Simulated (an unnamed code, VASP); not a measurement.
# PbS (Galena): VASP beside the unnamed code, part 2 of 2

Wanted: the spread between two codes on one cell, functional and k mesh. Of the first pair: The cell is a member of a volume series, scaled by 1.015 from a relaxed one, so a pressure remains. Valence electrons are named where the data sets of a main pair hold unlike numbers.

VASP 6.6.1 and the unnamed code.

So far. Step 5 (unnamed code: single point, LDA, volume scaled by 0.97): The run ends at a pressure of 1.65 GPa.

## (9) VASP: single point, r2SCAN, volume scaled by 0.985

Level of this step: r2SCAN; plane waves and PAW (Pb_d, S) (VASP).

A single point takes one fixed geometry, so differences don't come from the geometry; what else differs is listed under the comparison. The cell compared in this pair holds 52.48 Å³, against 48.40 Å³ for the pair before.

The input asks for a relaxation, which ended at its first step since no free force or stress exceeded the threshold; so it serves as a single point.

File INCAR:

```
SYSTEM = PbS
PREC = Accurate
ENCUT = 500
EDIFF = 1E-06
NELM = 100
ISMEAR = 0
SIGMA = 0.03
LREAL = .FALSE.
ALGO = Normal
METAGGA = R2SCAN
LASPH = .TRUE.
NBANDS = 16
LORBIT = 11
LWAVE = .FALSE.
LCHARG = .FALSE.
KPAR = 4
IBRION = 2
NSW = 30
ISIF = 4
EDIFFG = -0.01
```

File POSCAR:

```
PbS
1.0
    0.0000000000      2.9715678772      2.9715678772
    2.9715678772      0.0000000000      2.9715678772
    2.9715678772      2.9715678772      0.0000000000
Pb S
1 1
Direct
    0.0000000000      0.0000000000      0.0000000000
    0.5000000000      0.5000000000      0.5000000000
```

File KPOINTS:

```
Automatic mesh
0
Gamma
6 6 6
0 0 0
```

The projector-augmented-wave data sets are Pb_d and S (PBE family, release 64).

Run with:

```
mpirun -np 4 vasp_std
```

Numbers of over 12 decimals in the logs are rounded to 6 here.

Log:

```text
[banner, memory and clock lines left out]
running    4 mpi-ranks, on    1 nodes
[...]
|                                                                             |
|               ----> ADVICE to this user running VASP <----                  |
|                                                                             |
|     You enforced a specific xc type in the INCAR file but a different       |
|     [... a line on the potential file left out ...]
|     I HOPE YOU KNOW WHAT YOU ARE DOING!                                     |
|                                                                             |

 LDA part: xc-table for (None), standard interpolation
 POSCAR, INCAR and KPOINTS ok, starting setup
[...]
entering main loop
       N       E                     dE             d eps       ncg     rms          rms(c)
DAV:   1     0.974890967492E+02    0.97489E+02   -0.98853E+03   512   0.131E+03
DAV:   2    -0.593074386644E+02   -0.15680E+03   -0.15212E+03   552   0.330E+02
DAV:   3    -0.704419395415E+02   -0.11135E+02   -0.11095E+02   704   0.904E+01
DAV:   4    -0.706870555409E+02   -0.24512E+00   -0.24504E+00   608   0.161E+01
[...]
DAV:  13    -0.656105148944E+02   -0.12912E-05   -0.44224E-06   656   0.168E-02    0.462E-03
DAV:  14    -0.656105136878E+02    0.12067E-05   -0.27734E-06   584   0.246E-02    0.978E-04
DAV:  15    -0.656105136730E+02    0.14719E-07   -0.80429E-08   408   0.287E-03
   1 F= -.65610514E+02 E0= -.65610514E+02  d E =-.656105E+02
[...]
reached required accuracy - stopping structural energy minimisation
```

Parts of OUTCAR (step 9):

```text
  Total        0.2980819      0.2980819      0.2980819      0.0000000      0.0000000     -0.0000000
  in kB        9.1003728      9.1003728      9.1003728      0.0000000      0.0000000     -0.0000000
  external PRESSURE =       9.1003728 kB  Pullay stress =       0.0000000 kB

 POSITION                                       TOTAL-FORCE (eV/Angst)
 -----------------------------------------------------------------------------------
      0.00000      0.00000      0.00000         0.000000      0.000000      0.000000
      2.97157      2.97157      2.97157        -0.000000     -0.000000     -0.000000
 -----------------------------------------------------------------------------------
    total drift:                                0.000000     -0.000000     -0.000000

  FREE ENERGIE OF THE ION-ELECTRON SYSTEM (eV)
  ---------------------------------------------------
  free  energy   TOTEN  =       -65.6105136730 eV

  energy  without entropy=      -65.6105136730  energy(sigma->0) =      -65.61051367

[... 2 parts as in an earlier step ...]

[... 2 further parts left out ...]
[key lines of the parts left out:]
E-fermi :   5.7994
```

The PAW data sets were made with PBE, which is usual practice but a small mismatch for other functionals.

## (10) the unnamed code: single point, r2SCAN, volume scaled by 0.985

The same cell, functional, mesh and smearing now go to the unnamed code, which takes its cutoff from its data sets.

The cell is a member of a volume series, scaled by 0.985 from a relaxed one, so a pressure remains.

File input.yaml:

```yaml
crystal:
  lattice:
    - [0.0, 2.97156788, 2.97156788]
    - [2.97156788, 0.0, 2.97156788]
    - [2.97156788, 2.97156788, 0.0]
  atoms:
    - { symbol: Pb, position: [0.0, 0.0, 0.0] }
    - { symbol: S, position: [0.5, 0.5, 0.5] }
hamiltonian:
  xc: r2scan
  pseudopotentials: { kind: paw }
kpoints:
  mp_grid: { grid: [6, 6, 6] }
scf:
  occupations: { method: gaussian, width: 0.03 }
  n_extra_bands: 4
output:
  forces: true
  stress: true
  eigenvalues: true
```

Run with:

```
dft run input.yaml --threads 2 --pin off --max-ram 4608MiB --backend cpu --events-out ev --progress --plain --runs-dir out
```

Log:

```text
[...]
Crystal: 2 atoms, lattice volume = 52.479 Å³
Basis set: ecut = 500 eV, 1363 PW (Γ), exchange–correlation on 128×128×128 points (64 copies of the dense FFT grid, shifted against one another)
Bands: 14, of which v1, the nominal top of the filled ones, is band 10 counted from 1 (9 counted from 0)
Symmetry: 48 space group operations
[...]
k-points: 16 of 216
[...]
P = ⅓ Tr σ = 0.9272 GPa (9.272 kbar)
--- Band table (eV; the first three rows and the last of 16) ---
  k-point 0: bands = [... 6 lower, 2.1368, 5.9289, 5.9289, 5.9289, 13.7785, 13.7785, 13.7785, 15.3519]
  k-point 1: bands = [... 6 lower, 1.3197, 6.0060, 6.0060, 6.5522, 11.9464, 12.5417, 12.5417, 15.2909]
  k-point 2: bands = [... 6 lower, -0.0939, 6.2010, 6.2010, 7.5311, 9.9528, 11.0381, 11.0381, 16.0164]
  k-point 15: bands = [... 6 lower, 0.2779, 3.2690, 4.1314, 6.3546, 11.6897, 12.8060, 13.7060, 15.5208]
[key lines of the parts left out:]
SCF converged after 6 iterations
Free energy (F): -12828.001109 eV
Fermi energy:    8.560501 eV
```

Wall time 2.8 s (2 threads of Arm Neoverse N1, shared host); peak memory 0.42 GiB; 5.1 s of CPU time.

The run ends at a pressure of 0.93 GPa.

## (11) Side by side

What differs besides the data sets and the points named for the pairs above, as far as they apply: VASP keeps PBE cores, the unnamed code makes them for the functional. Total energies have different zeros and are not compared.

Both answers:

| quantity | unnamed code | VASP | difference |
| --- | --- | --- | --- |
| pressure (GPa) | 0.93 | 0.91 | +0.02 |
| gap on the k mesh (eV) | 0.634 | 0.645 | -0.010 |

A gap on the mesh is an upper bound, since the band edges may lie between its points; neither run holds spin-orbit coupling, which can move the band edges of a compound of Pb. The unnamed code's pressure holds a Pulay correction of 0.01 GPa; VASP's holds none.

## (12) Outcome

- difference in gap on the k mesh (single point, LDA, volume scaled by 1.015): 0.025 eV
- difference in gap on the k mesh (single point, LDA, volume scaled by 0.97): -0.026 eV
- difference in gap on the k mesh (single point, r2SCAN, volume scaled by 0.985): -0.010 eV

What this shows: The difference in gap on the k mesh is -0.026 eV (single point, LDA, volume scaled by 0.97), within the 0.08 eV picked in this series as the mark of a large difference. For single point, LDA, volume scaled by 0.97, no further run moves any of the tabulated differences by more than a quarter of its size. 2 further pairs of this series are not shown here. How closely two codes agree says nothing of how well the functional describes the real material.

[Lines on the potential files, build, host, timing and source positions are cut from VASP's logs without a mark.]

[Logs are printed without paths, hosts, clocks, repeated set-up lines and the standing remarks that a program may print on its own settings, such as how far it seeks lower states.]

[Hosts, paths, dates, database ids (printed as entryN), source tags and the programs' standing remarks are cut or masked in the printed files.]

[VASP runs that did not converge can be left out without a line of their own.]
